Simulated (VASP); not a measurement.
The system is B5P.

```
B P
1.0
     4.47747    0.00000    0.00000
    -2.23873    3.87760    0.00000
     0.00000    0.00000    3.67627
B P
5 1
Direct
  0.50000 0.00000 0.50000
  0.50000 0.50000 0.50000
  0.00000 0.50000 0.50000
  0.33333 0.66667 0.00000
  0.66667 0.33333 0.00000
  0.00000 0.00000 0.00000
```

The cell was built from a structure type or drawn by symmetry, and may not be a known phase.

| Quantity | Value |
| --- | --- |
| Program | VASP 6.6.1 |
| Task | relaxation of cell and atoms |
| Functional | PBE |
| Potentials or basis | VASP PAW PBE potentials, release 64 (B, P) |
| Cutoff | 500 eV |
| k mesh | 4 × 4 × 4 |
| Occupations | gaussian, width 0.2 eV |
| Spin | no spin polarisation |

At the start: pressure -32.8 GPa; volume 10.64 Å³/atom.

Problem. Where does the relaxation end?

Solution. Over 12 steps the energy falls by 596.0 meV/atom and the volume is 7.69 Å³/atom (-27.7 %); space group P6/mmm (No. 191, to 0.1 Å) before and after.

Step by step:
| step | energy change (eV) | largest force (eV/Å) | pressure (GPa) | volume (Å³) |
| --- | --- | --- | --- | --- |
| 1 | 0.0000 | 0.0000 | -32.79 | 63.83 |
| 2 | -2.8109 | 0.0000 | -2.55 | 45.72 |
| 3 | -2.8265 | 0.0000 | 1.39 | 44.79 |
| 4 | -2.8262 | 0.0000 | 2.92 | 44.45 |
| 5 | -2.9435 | 0.0000 | 3.42 | 44.40 |
| 6 | -3.5126 | 0.0000 | 9.92 | 43.97 |
| 7 | -3.4856 | 0.0000 | 7.13 | 44.13 |
| 8 | -3.5179 | 0.0000 | 9.20 | 44.01 |
| 9 | -3.5477 | 0.0000 | -2.97 | 47.27 |
| 10 | -3.5699 | 0.0000 | 1.63 | 45.95 |
| 11 | -3.5749 | 0.0000 | -0.76 | 46.24 |
| 12 | -3.5760 | 0.0000 | -0.05 | 46.15 |

Final structure:
```
B P
1.0
     4.33200    0.00000    0.00000
    -2.16600    3.75163    0.00000
     0.00000    0.00000    2.83992
B P
5 1
Direct
  0.50000 0.00000 0.50000
  0.50000 0.50000 0.50000
  0.00000 0.50000 0.50000
  0.33333 0.66667 0.00000
  0.66667 0.33333 0.00000
  0.00000 0.00000 0.00000
```

Caveat: the k points lie up to 0.55 Å⁻¹ apart in the final cell; the volume moved by over 15 % at a fixed basis, so the end points are rough; the highest band isn't always empty, so the run may have too few bands.

Run time: the PBE cell relaxation behind this (6 atoms in its input) took 82 s of wall time on one MPI rank of Intel Xeon Platinum 8488C (Sapphire Rapids). Command: `mpirun -np 1 vasp_std > vasp.out`. The host was shared with other jobs.

A second look at the settings:

There is a warning in the output of the VASP run above:

```
Your highest band is occupied at some k-points! Unless you are
performing a calculation for an insulator or semiconductor, without
unoccupied bands, you have included TOO FEW BANDS!! Please increase
the parameter NBANDS in file INCAR to ensure that the highest band
is unoccupied at all k-points. It is always recommended to include
a few unoccupied bands to accelerate the convergence of
molecular-dynamics runs (even for insulators or semiconductors),
since the presence of unoccupied bands improves wavefunction
prediction and helps to suppress 'band-crossings'.
```

With 14 bands the highest one wasn't always empty. A run without an empty band can't tell whether further states should be occupied, and if they should, its results are off.

The run was repeated with this line in the INCAR, all else as before:

```
NBANDS = 20
```

The warning no longer appears.

|  | first run | second run |
| --- | --- | --- |
| relaxed volume per atom (Å³) | 7.69 | 7.69 |
| relaxed length of the first cell vector (Å) | 4.332 | 4.332 |
| relaxed length of the third cell vector (Å) | 2.840 | 2.840 |

Here the values hardly move, which could only be known by checking. The table's cell vectors are those of the input file, which needn't be the axes named or drawn above.

Both runs used VASP 6.6.1, the later one in a build with local bug fixes. The second took 120 s on one core of an Intel Xeon Platinum 8375C, on a shared host.
